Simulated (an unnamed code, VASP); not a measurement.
# Cross-check of SiTe2 between VASP and the unnamed code, part 2 of 2

Aim: how closely do two programs agree when they are given the same cell, functional and k mesh? The cell is taken from a series of runs on this material, whose earlier steps may have relaxed, scaled, displaced or heated it; both programs get it as it stands.

VASP 6.6.1 and the unnamed code.

So far: The starting structure; VASP: zone-centre phonons, PBE.

## 3. The unnamed code: zone-centre phonons, PBE

Level of this step: the unnamed code beside VASP: Kohn-Sham DFT, plane waves, PBE (unnamed code).

The unnamed code runs on its PAW soft_1 files.

The same cell, functional, mesh and smearing now go to the unnamed code, which takes its cutoff from its data sets.

File input.yaml:

```yaml
crystal:
  lattice:
    - [3.6853824772, 0.0, 0.0]
    - [-1.8426912386, 3.1916348479, 0.0]
    - [0.0, 0.0, 31.0]
  atoms:
    - { symbol: Si, position: [0.3333333333, 0.6666666667, 0.3225806452] }
    - { symbol: Te, position: [0.6666666667, 0.3333333333, 0.3828757702] }
    - { symbol: Te, position: [0.6666666667, 0.3333333333, 0.2622855202] }
  periodic: [true, true, false]
kpoints:
  mp_grid: { grid: [15, 15, 1] }
hamiltonian:
  xc: pbe
  pseudopotentials: { kind: paw, paw: { folder: soft_1 } }
scf:
  occupations: { method: methfessel_paxton, width: 0.2 }
output:
  eigenvalues: true
phonons:
  method: dfpt
```

Launch:

```bash
$ dft run input.yaml --threads 4 --pin off --max-ram 16384MiB --backend cpu --events-out ev --progress --plain --runs-dir out
```

Numbers of over 12 decimals in the logs are rounded to 6 here.

What it wrote:

```text
Warning: crystal.symmetry: narrowed to the stabiliser of the run's FFT grids — unitary ops 12 → 6. A phonons.method: dfpt run fills in the rows of the dynamical matrix that it does not solve by its symmetry operations, which is exact only for operations that map its FFT grids onto themselves: filled in by any other, the frequencies could depend on the order in which like atoms are typed, or, by more than the grids' own error, on where the crystal sits among the grids' points. Excluded: 6 operations. The run can therefore solve more perturbations, solve them on more k-points, or both, and cost more. [rest of the remark cut]
Engine: dft, aarch64-unknown-linux-gnu
Pseudopotentials: kind: paw
Pseudopotential: Si, paw, valence charge 4, recommended cutoff 420 eV (normal), soft_1/Si.paw
Pseudopotential: Te, paw, valence charge 16, recommended cutoff 420 eV (normal), soft_1/Te.paw
Functional definition: PBE
  parameter kappa = 0.804
  parameter beta = 0.066725
  exchange = pbe_x(kappa = kappa, mu = beta*pi^2/3)
  correlation = pbe_c(beta = beta)
Crystal: 3 atoms, lattice volume = 364.634 Å³
Basis set: ecut = 420 eV, 7123 PW (Γ), exchange–correlation on 50×50×432 points (8 copies of the dense FFT grid, shifted against one another)
Bands: 22, of which v1, the nominal top of the filled ones, is band 18 counted from 1 (17 counted from 0)
Symmetry: 12 space group operations
k-points: 64 of 225 (irreducible under 2 space group operations, time reversal used)
Non-local potential: Si, projectors of the file, l = 0: 2, l = 1: 2, l = 2: 1
Non-local potential: Te, projectors of the file, l = 0: 2, l = 1: 2, l = 2: 2, l = 3: 1
PAW form: soft (Blöchl's): semilocal exchange-correlation on the pseudo side does not see the compensation charge
PAW one-centre angular grid: Si, 110 points (default); XC on 64 Gauss nodes
PAW one-centre angular grid: Te, 590 points (default); XC on 64 Gauss nodes
Initial density: superposition of atomic densities (neutral atoms: chi_scale 0, normalization atom)
Initial wavefunctions: pseudopotential atomic-orbital guess
Functional: x = pbe(κ = 0.804, μ = 0.219515), c = pbe(β = 0.066725)
iter 1 solved again at ethr=1.21e-3 eV; its pass at ethr=3.10e-3 eV (dr2=4.35e-1 eV) is discarded
SCF iter   1: F=—  HF=-14595.058983 eV  |F-HF|=—  |Δ(HF+E_count)|=         —  Δρ=8.30e-3  dr2=4.49e-1  ethr=1.21e-3  ⟨swp⟩=1.6  Hψ=12979  notcnv=0
preconditioner: auto → LDOS  [metal: Δε(μ)=0.016 eV  Ē_g=7.774 eV  σ=0.200 eV  W_gap=0.07  n_scr=18 (ndim 8)  ℏωp=7.8 eV  f_vac=0.734  D(μ)=2.70/eV (n_scr^D=10)  β→1.0]
SCF iter   2: F=—  HF=-14594.986479 eV  |F-HF|=—  |Δ(HF+E_count)|=   7.25e-2  S|Δr|=    0.00e0  Δρ=2.18e-3  dr2=2.07e-2  ethr=1.21e-3  ⟨swp⟩=3.1  Hψ=2623  notcnv=0
SCF iter   3: F=—  HF=-14594.990892 eV  |F-HF|=—  |Δ(HF+E_count)|=   4.41e-3  S|Δr|=    0.00e0  Δρ=1.11e-3  dr2=1.02e-2  ethr=5.74e-5  ⟨swp⟩=3.1  Hψ=3353  notcnv=0  defer=2
SCF iter   4: F=—  HF=-14594.988879 eV  |F-HF|=—  |Δ(HF+E_count)|=   2.01e-3  S|Δr|=    0.00e0  Δρ=3.39e-4  dr2=1.33e-3  ethr=2.84e-5  ⟨swp⟩=3.1  Hψ=2771  notcnv=0  defer=5
SCF iter   5: F=—  HF=-14594.988691 eV  |F-HF|=—  |Δ(HF+E_count)|=   1.88e-4  S|Δr|=    0.00e0  Δρ=7.17e-5  dr2=7.57e-5  ethr=3.68e-6  ⟨swp⟩=3.2  Hψ=2914  notcnv=0  defer=5
SCF iter   6: F=—  HF=-14594.988681 eV  |F-HF|=—  |Δ(HF+E_count)|=   1.03e-5  S|Δr|=    0.00e0  Δρ=1.95e-5  dr2=4.18e-6  ethr=2.10e-7  ⟨swp⟩=3.8  Hψ=2990  notcnv=0  defer=5
SCF iter   7: F=—  HF=-14594.988680 eV  |F-HF|=—  |Δ(HF+E_count)|=   7.21e-7  S|Δr|=    0.00e0  Δρ=5.12e-6  dr2=1.30e-7  ethr=1.16e-8  ⟨swp⟩=3.2  Hψ=2978  notcnv=0  defer=5
SCF iter   8: F=—  HF=-14594.988725 eV  |F-HF|=—  |Δ(HF+E_count)|=   4.48e-5  S|Δr|=    0.00e0  Δρ=1.25e-6  dr2=5.96e-9  ethr=3.61e-10  ⟨swp⟩=3.6  Hψ=3336  notcnv=0  defer=5
SCF iter   9: F=—  HF=-14594.988725 eV  |F-HF|=—  |Δ(HF+E_count)|=   1.40e-8  S|Δr|=    0.00e0  Δρ=1.70e-7  dr2=2.22e-10  ethr=1.66e-11  ⟨swp⟩=3.2  Hψ=3009  notcnv=0  defer=5
SCF iter  10: F=-14594.988725 eV  HF=-14594.988725 eV  |F-HF|=1.00e-10  |Δ(HF+E_count)|=   2.16e-9  S|Δr|=    0.00e0  Δρ=3.08e-8  dr2=3.06e-12  ethr=1.00e-12  ⟨swp⟩=14.3  Hψ=13011  notcnv=0
SCF 1 converged in 10 iterations: F = -14594.988725 eV  dr2 = 3.06e-12
  greatest PAW one-centre occupation: 0.998 electrons in one spin orbital (limit 2), on the Te atom at site 2 (counted from 0), in its partial waves of l = 2
DFPT response loops at Γ: preconditioner auto → none (partly filled bands, converged f_vac=0.738); β = 0.50; Broyden in place of MSR1
SCF converged after 10 iterations
Stability not checked: this state was not tested for a lower state beside it, because cold or Methfessel-Paxton smearing, or corrected tetrahedra, fill the levels in a way that the test cannot read (fill_not_monotonic; see scf.lower_state_search)
Free energy (F): -14594.988725 eV
Harris-Foulkes:  -14594.988725 eV  (|F-HF|=1.00e-10)
Internal energy: -14594.988138 eV  (E = F + TS)
E sigma→0 (E₀):  -14594.988578 eV
Entropy (-TS):   -0.000586 eV (-0.195 meV/atom)
Fermi energy:    -5.100167 eV
Step filling:    the computed levels leave a gap of 0.0000 eV = 0.0 smearing widths at the electron count; against every level under it full and every level over it empty, smearing changes F+E_penalty+E_count by -2.114 meV and its σ→0 estimate by -1.967 meV
--- Per-component energies (eV) ---
  E_band       = -994.249453
  E_kinetic    = 381.320361
  E_local      = -59564.951861  (includes V_loc(G=0)·N_el)
  E_nonlocal   = 152.147142
  E_hartree    = 29537.917840
  E_xc         = -300.012623
  E_vxc        = -249.607690  (∫ρ·V_xc dr)
  E_paw        = -9851.028858  (= ΣΔE_a)
  E_vpaw       = -788.993193  (= ΣTr[D̂ρ^β])
  E_aug_tail   = 0.000219  (compensation charges beyond the density's cutoff)
  E_ewald      = 25049.619642
  E_smearing   = -0.000586  (= −TS)
  E_closure    = 0.000000  (closes the sum)
  Σ components = -14594.988725   (vs F -14594.988725, Δ=0.00e0)
--- Band table (eV; the first three rows and the last of 64) ---
  k-point 0: bands = [... 14 lower, -4.8929, -4.8929, -3.9305, -3.6752, -3.6752, -1.8169, -1.8169, -1.0477]
  k-point 1: bands = [... 14 lower, -5.5844, -5.0371, -4.1456, -3.7690, -3.5615, -1.9546, -1.6749, -0.8606]
  k-point 2: bands = [... 14 lower, -6.6908, -5.3800, -5.1274, -4.0138, -3.4230, -2.1691, -1.3697, -0.6051]
  k-point 63: bands = [... 14 lower, -8.7992, -8.4047, -6.7192, -5.7549, -4.8136, -2.7111, -0.9360, -0.8506]
--- Phonons (Γ-DFPT): 6 representative perturbations + reference, on 64 of 225 k-points (Σ response iterations 23) ---
  ASR residual: 3.775e-5 → 0.000e0 eV/Å²; symmetrization residual: 1.062e-5 eV/Å²
  The last average, over the group as it would stand without the narrowing to the FFT grids, took up to 1.734e-6 eV/Å² of the zone centre's force constants
  ASR residual per site (eV/Å²): 3.77e-5 8.88e-6 1.07e-5
  Γ frequencies (cm⁻¹): 0.00 0.00 0.00 22.87 22.87 107.31 126.91 149.67 149.67
  non-analytic LO–TO correction: not included (Born effective charges unavailable; polar crystals: no LO–TO splitting at Γ)
```

Wall time 88 s (4 threads of Arm Neoverse V2, shared host); peak memory 1.9 GiB.

In the SCF lines HF is the Harris–Foulkes energy and dr2 the Hartree energy of the density residual, in eV; the loop may stop once dr2 is under the threshold and the program's other checks hold. Hψ counts applications of the Hamiltonian.

## 4. Side by side

Known differences besides the potentials themselves: the unnamed code cuts the interaction across the vacuum, VASP repeats the sheet with a dipole correction (LDIPOL); the data sets hold 36 valence electrons in the unnamed code (on its PAW soft_1 files) and 16 in VASP; the cutoff is 420 eV in the unnamed code and 500 eV in VASP. Total energies have different zeros and are not compared.

Compared:

```csv
quantity,unnamed code,VASP,difference
frequency 1 of the sorted lists (cm⁻¹),0.0,-172.5,+172.5
```

That frequency is where the two lists differ most. Here are all the zone-centre modes by rising frequency (cm⁻¹; imaginary ones negative). Three are rigid translations and should lie at zero:

```csv
program,modes
unnamed code,"0.0, 0.0, 0.0, 22.9, 22.9, 107.3, 126.9, 149.7, 149.7"
VASP,"-172.5, 0.0, 0.0, 24.8, 24.8, 107.1, 145.7, 150.6, 150.6"
```

Not compared: the zone-centre modes one by one (VASP has an acoustic mode far from zero). Where the cell holds vacuum, a pressure given here is an average over it and none of the material.

## 5. What came out

| Item | Value |
| --- | --- |
| difference in frequency 1 of the sorted lists (zone-centre phonons, PBE) | 172 cm⁻¹ |

In words: The difference in frequency 1 of the sorted lists is 172 cm⁻¹ (zone-centre phonons, PBE). The data sets hold unlike numbers of valence electrons (36 in the unnamed code and 16 in VASP), so part of the differences may come from the potentials. What causes the difference of the zone-centre phonons, PBE pair stays open here. How closely two codes agree says nothing of how well the functional describes the real material.

## Going back: the dipole correction in a response run

The run discussed here is shown in an earlier part, not in this one.

The input of VASP's phonon run of SiTe2 at PBE combines linear response (IBRION = 8) with the dipole correction (LDIPOL). VASP doesn't warn of that, but in this version the combination can spoil the modes that move atoms along the normal. The modes show it: a free slab can be moved in any direction at no cost, so three of them must be zero, yet only two lie within 10 cm⁻¹ of zero.

The rerun leaves the dipole correction out. Changes to INCAR:

```diff
-LDIPOL = .TRUE.
-IDIPOL = 3
-DIPOL = 0.5 0.5 0.323
-LVHAR = .TRUE.
-KPAR = 2
+KPAR = 8
```

KPAR shares the k points among the ranks. The runs side by side:

| run | LDIPOL |
| --- | --- |
| first run | on |
| rerun | off |
| finite displacements | on |

The modes in cm⁻¹, with imaginary ones negative and each column sorted, so that a row need not be the same vibration throughout:

| no. | first run | rerun | finite displacements | unnamed code, unchanged |
| --- | --- | --- | --- | --- |
| 1 | -172.5 | 0.0 | -0.1 | 0.0 |
| 2 | 0.0 | 0.0 | 0.0 | 0.0 |
| 3 | 0.0 | 0.0 | 0.0 | 0.0 |
| 4 | 24.8 | 24.8 | 22.4 | 22.9 |
| 5 | 24.8 | 24.8 | 22.4 | 22.9 |
| 6 | 107.1 | 107.1 | 107.1 | 107.3 |
| 7 | 145.7 | 129.5 | 129.8 | 126.9 |
| 8 | 150.6 | 150.6 | 150.6 | 149.7 |
| 9 | 150.6 | 150.6 | 150.6 | 149.7 |

Finite displacements (IBRION = 6) are an independent check, and do work with the dipole correction. Row by row, the rerun and that check differ by at most 2.5 cm⁻¹. Differences are taken before rounding. The first run was on 2 MPI ranks of Intel Xeon Platinum 8259CL at 2.50GHz (Skylake/Cascade Lake), shared host. The new runs used another build of VASP 6.6.1, on 8 MPI ranks of AMD EPYC (Zen 3) in a virtual machine, shared host.

Row by row, the first run and the rerun differ most at no. 1 (-172.5 against 0.0 cm⁻¹) and no. 7 (145.7 against 129.5 cm⁻¹). Row by row, the rerun and the unnamed code differ by at most 2.6 cm⁻¹. The new values replace the first ones. The other numbers above are still those of the first settings.

[Lines on the potential files, build, host, timing and source positions are cut from VASP's logs without a mark.]

[Logs are printed without paths, hosts, clocks, repeated set-up lines and the standing remarks that a program may print on its own settings, such as how far it seeks lower states.]

[Hosts, paths, dates, database ids (printed as entryN), source tags and the programs' standing remarks are cut or masked in the printed files.]

[VASP runs that did not converge can be left out without a line of their own.]
